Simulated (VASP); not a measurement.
# CsEu3 (Fm-3m) in VASP: single point with PBE

Aim: the single point of CsEu3 with PBE.

All numbers are computed with VASP 6.6.1; they aren't measurements. Logs are shortened: lines on timing, memory, paths and dates and some standing lists are left out, and cuts for length are marked.

### Step 1. The cell of the first run

The structure is cubic, space group Fm-3m (No. 225). The conventional cell has a = 9.408 Å, b = 9.408 Å, c = 9.408 Å, α = 90.00°, β = 90.00°, γ = 90.00°. Eu (site symmetry m-3m) has 8 Eu at 4.07 Å and 6 Cs at 4.70 Å within 5.3 Å. Eu (site symmetry -43m) has 10 Eu at 4.07 to 4.70 Å and 4 Cs at 4.07 Å within 5.3 Å. Cs (site symmetry m-3m) has 14 Eu at 4.07 to 4.70 Å within 5.3 Å.

### Step 2. Single point, PBE, collinear spin, ferromagnetic start

Input file INCAR:

```
SYSTEM = CsEu3
  PREC = Accurate
  ENCUT = 520
  EDIFF = 1E-7
  ISMEAR = -1
  SIGMA = 0.05
  LREAL = .FALSE.
  LASPH = .TRUE.
  NELM = 150
  ALGO = Normal
  ISIF = 2
  LWAVE = .FALSE.
  LCHARG = .FALSE.
  ISPIN = 2
  MAGMOM = 7 7 7 0
  LORBIT = 11
  LMAXMIX = 6
  GGA = PE
  NBANDS = 42
```

Input file KPOINTS:

```
Automatic mesh
0
G
  5 5 5
  0 0 0
```

Input file POSCAR:

```
CsEu3
1.0
    0.0000000000      4.7040844781      4.7040844781
    4.7040844781      0.0000000000      4.7040844781
    4.7040844781      4.7040844781      0.0000000000
Eu Cs
3 1
Direct
    0.5000000000      0.5000000000      0.5000000000
    0.7500000000      0.7500000000      0.7500000000
    0.2500000000      0.2500000000      0.2500000000
    0.0000000000      0.0000000000      0.0000000000
```

Potentials or basis: VASP PAW PBE potentials, release 64 (Eu, Cs_sv).

Launch:

```sh
> cat potpaw_PBE.64/Eu/POTCAR potpaw_PBE.64/Cs_sv/POTCAR > POTCAR
> mpirun -np 1 vasp_std > vasp.out
```

OUTCAR:

```text
SYSTEM = CsEu3
   PREC = Accurate
   ENCUT = 520
   EDIFF = 1E-7
   ISMEAR = -1
   LREAL = .FALSE.
   LASPH = .TRUE.
   NELM = 150
   ISIF = 2
   ISPIN = 2
   LORBIT = 11
   GGA = PE

 ion  position               nearest neighbor table
   1  0.500  0.500  0.500-
   2  0.750  0.750  0.750-
   3  0.250  0.250  0.250-
   4  0.000  0.000  0.000-

  LATTYP: Found a face centered cubic cell.
 ALAT       =     9.4081689562

  Lattice vectors:

 A1 = (   0.0000000000,   4.7040844781,   4.7040844781)
 A2 = (   4.7040844781,   0.0000000000,   4.7040844781)
 A3 = (   4.7040844781,   4.7040844781,   0.0000000000)

Analysis of symmetry for initial positions (statically):
=====================================================================
 Subroutine PRICEL returns:
 Original cell was already a primitive cell.

 Routine SETGRP: Setting up the symmetry group for a
 face centered cubic supercell.

 Subroutine GETGRP returns: Found 48 space group operations
 (whereof 48 operations were pure point group operations)
 out of a pool of 48 trial point group operations.

The static configuration has the point symmetry O_h .

Analysis of symmetry for dynamics (positions and initial velocities):
=====================================================================
 Subroutine PRICEL returns:
 Original cell was already a primitive cell.

 Routine SETGRP: Setting up the symmetry group for a
 face centered cubic supercell.

 Subroutine GETGRP returns: Found 48 space group operations
 (whereof 48 operations were pure point group operations)
 out of a pool of 48 trial point group operations.

The dynamic configuration has the point symmetry O_h .

Analysis of structural, dynamic, and magnetic symmetry:
=====================================================================
 Subroutine PRICEL returns:
 Original cell was already a primitive cell.

 Routine SETGRP: Setting up the symmetry group for a
 face centered cubic supercell.

 Subroutine GETGRP returns: Found 48 space group operations
 (whereof 48 operations were pure point group operations)
 out of a pool of 48 trial point group operations.

The overall configuration has the point symmetry O_h .

 Subroutine INISYM returns: Found 48 space group operations
 (whereof 48 operations are pure point group operations),
 and found     1 'primitive' translations

----------------------------------------------------------------------------------------

                                     Primitive cell

  volume of cell :     208.1878

  direct lattice vectors                    reciprocal lattice vectors
     0.000000000  4.704084478  4.704084478    -0.106290608  0.106290608  0.106290608
     4.704084478  0.000000000  4.704084478     0.106290608 -0.106290608  0.106290608
     4.704084478  4.704084478  0.000000000     0.106290608  0.106290608 -0.106290608

  length of vectors
     6.652580067  6.652580067  6.652580067     0.184100734  0.184100734  0.184100734

  position of ions in fractional coordinates (direct lattice)
     0.500000000  0.500000000  0.500000000
     0.750000000  0.750000000  0.750000000
     0.250000000  0.250000000  0.250000000
     0.000000000  0.000000000  0.000000000

  ion indices of the primitive-cell ions
   primitive index   ion index
                 1           1
                 2           2
                 3           3
                 4           4

----------------------------------------------------------------------------------------

 KPOINTS: Automatic mesh

Automatic generation of k-mesh.
 Grid dimensions read from file:
 generate k-points for:    5    5    5

 Generating k-lattice:

  Cartesian coordinates                     Fractional coordinates (reciprocal lattice)
    -0.021258122  0.021258122  0.021258122     0.200000000  0.000000000  0.000000000
     0.021258122 -0.021258122  0.021258122     0.000000000  0.200000000  0.000000000
     0.021258122  0.021258122 -0.021258122     0.000000000  0.000000000  0.200000000

  Length of vectors
     0.036820147  0.036820147  0.036820147

  Shift w.r.t. Gamma in fractional coordinates (k-lattice)
     0.000000000  0.000000000  0.000000000

 Subroutine IBZKPT returns following result:
 ===========================================

 Found     10 irreducible k-points:

 Following reciprocal coordinates:
            Coordinates               Weight
  0.000000  0.000000  0.000000      1.000000
  0.200000  0.000000  0.000000      8.000000
  0.400000  0.000000  0.000000      8.000000
  0.200000  0.200000  0.000000      6.000000
  0.400000  0.200000  0.000000     24.000000
 -0.400000  0.200000  0.000000     24.000000
 -0.200000  0.200000  0.000000     12.000000
  0.400000  0.400000  0.000000      6.000000
 -0.400000  0.400000  0.000000     12.000000
 -0.400000  0.400000  0.200000     24.000000
   k-points           NKPTS =     10   k-points in BZ     NKDIM =     10   number of bands    NBANDS=     42
   number of dos      NEDOS =    301   number of ions     NIONS =      4
   total plane-waves  NPLWV = 125000
   dimension x,y,z NGX =    50 NGY =   50 NGZ =   50
   dimension x,y,z NGXF=   100 NGYF=  100 NGZF=  100
   ions per type =               3   1
   NGX,Y,Z   is equivalent  to a cutoff of  12.49, 12.49, 12.49 a.u.
   NGXF,Y,Z  is equivalent  to a cutoff of  24.99, 24.99, 24.99 a.u.
 SYSTEM =  CsEu3
   PREC   = accura    normal or accurate (medium, high low for compatibility)
   ISTART =      0    job   : 0-new  1-cont  2-samecut
   ICHARG =      2    charge: 1-file 2-atom 10-const
   ISPIN  =      2    spin polarized calculation?
   LNONCOLLINEAR =      F non collinear calculations
   LSORBIT =      F    spin-orbit coupling
   LASPH  =      T    aspherical Exc in radial PAW
   ENCUT  =  520.0 eV  38.22 Ry    6.18 a.u.  12.37 12.37 12.37*2*pi/ulx,y,z
   NELM   =    150;   NELMIN=  2; NELMDL= -5     # of ELM steps
   EDIFF  = 0.1E-06   stopping-criterion for ELM
   LREAL  =      F    real-space projection
   EDIFFG = 0.1E-05   stopping-criterion for IOM
   NSW    =      0    number of steps for IOM
   IBRION =     -1    ionic relax: 0-MD 1-quasi-New 2-CG
   NFREE  =      0    steps in history (QN), initial steepest desc. (CG)
   ISIF   =      2    stress and relaxation
   ISYM   =      2    0-nonsym 1-usesym 2-fastsym
   POTIM  = 0.5000    time-step for ionic-motion
   TEBEG  =    0.0;   TEEND  =   0.0 temperature during run
   PSTRESS=    0.0 pullay stress
   NELECT =      60.0000    total number of electrons
   NUPDOWN=      -1.0000    fix difference up-down
   EMIN   =  10.00;   EMAX   =-10.00  energy-range for DOS
   EFERMI =   0.00;   METHOD = LEGACY
   ISMEAR =    -1;   SIGMA  =   0.05  broadening in eV -4-tet -1-fermi 0-gaus
   EFERMI_NEDOS =   21; number of points for ismear=-14 and -15
   IALGO  =     38    algorithm
   IMIX   =      4    mixing-type and parameters
     AMIX     =   0.40;   BMIX     =  1.00
     AMIX_MAG =   1.60;   BMIX_MAG =  1.00
  volume/ion in A,a.u.               =      52.05       351.23
  Fermi-wavevector in a.u.,A,eV,Ry     =   1.081368  2.043489 15.910061  1.169357
  Thomas-Fermi vector in A             =   2.217383
   LORBIT       =     11    0 simple, 1 ext, 2 COOP (PROOUT), +10 PAW based schemes
   GGA     = PE    functional components
   LHFCALC =     F    Hartree Fock is set to
   AEXX    =    0.0000 exact exchange contribution
   IVDW    =     0    specifies the selected vdW correction
   LEPSILON=     F    determine dielectric tensor
   LRPA    =     F    only Hartree local field effects (RPA)
 spin polarized calculation
  energy-cutoff  :      520.00
  volume of cell :      208.19
 maximum number of plane-waves:      5654
 NGX is ok and might be reduce to    50
   NGX = 25   NGY = 25   NGZ = 25

 number of electron      60.0000019 magnetization      22.7853864

 Free energy of the ion-electron system (eV)
  ---------------------------------------------------
  ext. energy  EPLUGINS =         0.00000000
  ---------------------------------------------------
  free energy    TOTEN  =       -34.04878742 eV

  energy without entropy =      -34.01253476  energy(sigma->0) =      -34.03066109

 E-fermi :   1.7761     XC(G=0):  -7.9631

 val. band max:        1.7481140525   @ k =   0.4000   0.0000   0.0000
 cond. band min:       1.7945628195   @ k =   0.2000   0.0000   0.0000
 fundamental gap:      0.0464487670
 Fermi energy:         1.7761466079

 spin component 1

 k-point     1 :       0.0000    0.0000    0.0000
  band No.  band energies     occupation
      1     -40.1202      1.00000
      2     -40.1171      1.00000
      3     -40.0447      1.00000
      4     -20.9694      1.00000
      5     -18.9518      1.00000
      6     -18.9518      1.00000
[... 439 lines left out ...]
     41       1.3987      0.99947
     42       1.9502      0.02986
 Fermi energy:         1.7761466079

 spin component 2

 k-point     1 :       0.0000    0.0000    0.0000
  band No.  band energies     occupation
      1     -36.9323      1.00000
      2     -36.9275      1.00000
      3     -36.8625      1.00000
      4     -20.9319      1.00000
      5     -16.6262      1.00000
      6     -16.6262      1.00000
[... 439 lines left out ...]
     41       6.1386      0.00000
     42       6.1644      0.00000

------------------------ aborting loop because EDIFF is reached ----------------------------------------

  FORCE on cell =-STRESS in cart. coord.  units (eV):
  Direction    XX          YY          ZZ          XY          YZ          ZX
  --------------------------------------------------------------------------------------
  -------------------------------------------------------------------------------------
  Total       -0.0169722     -0.0169722     -0.0169722      0.0000000      0.0000000      0.0000000
  in kB       -0.1306152     -0.1306152     -0.1306152      0.0000000      0.0000000      0.0000000
  external PRESSURE =      -0.1306152 kB  Pullay stress =       0.0000000 kB

 VOLUME and BASIS-vectors are now :
 -----------------------------------------------------------------------------
  energy-cutoff  :      520.00
  volume of cell :      208.19
      direct lattice vectors                 reciprocal lattice vectors
     0.000000000  4.704084478  4.704084478    -0.106290608  0.106290608  0.106290608
     4.704084478  0.000000000  4.704084478     0.106290608 -0.106290608  0.106290608
     4.704084478  4.704084478  0.000000000     0.106290608  0.106290608 -0.106290608

 POSITION                                       TOTAL-FORCE (eV/Angst)
 -----------------------------------------------------------------------------------
      4.70408      4.70408      4.70408         0.000000     -0.000000      0.000000
      7.05613      7.05613      7.05613        -0.000000     -0.000000     -0.000000
      2.35204      2.35204      2.35204         0.000000      0.000000      0.000000
      0.00000      0.00000      0.00000         0.000000     -0.000000      0.000000
 -----------------------------------------------------------------------------------
    total drift:                               -0.000000      0.000000     -0.000000

  FREE ENERGIE OF THE ION-ELECTRON SYSTEM (eV)
  ---------------------------------------------------
  free  energy   TOTEN  =       -34.0487874209 eV

  energy  without entropy=      -34.0125347578  energy(sigma->0) =      -34.03066109

 total charge

# of ion       s       p       d       f       tot
--------------------------------------------------
    1        2.085   5.721   0.222   6.707  14.734
    2        2.087   5.716   0.210   6.729  14.743
    3        2.087   5.716   0.210   6.729  14.743
    4        1.856   4.633   0.080   0.000   6.568
--------------------------------------------------
tot          8.115  21.786   0.722  20.165  50.788

 magnetization (x)

# of ion       s       p       d       f       tot
--------------------------------------------------
    1       -0.002  -0.099   0.146   6.706   6.751
    2       -0.003  -0.097   0.135   6.728   6.763
    3       -0.003  -0.097   0.135   6.728   6.763
    4        0.014   0.011   0.020   0.000   0.044
--------------------------------------------------
tot          0.007  -0.283   0.436  20.161  20.321
```

Run time: 15 min. Hardware: 1 thread of Intel Xeon 6975P-C (Granite Rapids), shared host; peak memory 0.54 GiB.

What came out:

```yaml
Free_energy: -34.0488 eV
Pressure: 0.0 GPa
Net_moment: 22.79 μB per cell
Site_moments: Eu +6.75, +6.76 (equal values listed once); Cs +0.04 μB
Valence_electrons_inside_the_program's_atomic_spheres: Eu 14.73, 14.74 (equal values listed once); Cs 6.57
```

Levels at points of the mesh, in eV from the Fermi level:
Spin up:
```tsv
k point	band 38	band 39	band 40	band 41	band 42
(0.00, 0.00, 0.00)	-0.39	-0.39	-0.39	0.11	0.11
```
Spin down:
| k point | band 15 | band 16 | band 17 | band 18 | band 19 | band 20 | band 21 | band 22 |
| --- | --- | --- | --- | --- | --- | --- | --- | --- |
| (0.00, 0.00, 0.00) | -9.63 | -9.63 | -3.00 | 0.08 | 0.08 | 0.84 | 0.84 | 0.84 |

Caveat: the highest band isn't always empty, so the run may have too few bands; spin-orbit coupling is left out, which moves the levels of the heavy elements; semilocal functionals describe open f shells poorly, which spoils levels, moments and volumes. The state reached can hang on the start; a lower one may exist.

Refining the calculation:

The output of the VASP run above holds a warning:

```
Your highest band is occupied at some k-points! Unless you are
performing a calculation for an insulator or semiconductor, without
unoccupied bands, you have included TOO FEW BANDS!! Please increase
the parameter NBANDS in file INCAR to ensure that the highest band
is unoccupied at all k-points. It is always recommended to include
a few unoccupied bands to accelerate the convergence of
molecular-dynamics runs (even for insulators or semiconductors),
since the presence of unoccupied bands improves wavefunction
prediction and helps to suppress 'band-crossings'.
```

With 42 bands the highest one wasn't always empty. A run without an empty band can't tell whether further states should be occupied, and if they should, its results are off.

So the calculation was run again with this line in the INCAR, all else as before:

```
NBANDS = 59
```

The warning no longer appears.

|  | first run | second run |
| --- | --- | --- |
| energy per atom, σ → 0 (eV) | -8.5077 | -8.5072 |
| pressure (GPa) | -0.01 | -0.02 |
| size of the cell's net moment (μB) | 22.79 | 22.86 |

With the change the net moment rises by 0.07 μB. As far as this setting goes, the second run's values are the better ones. The other settings and the input cell are as before, and weren't tested.

Both runs used VASP 6.6.1, the later one in a build with local bug fixes that don't change this comparison. The second took 6.8 min on one core of an Intel Xeon 6975P-C, on a shared host.
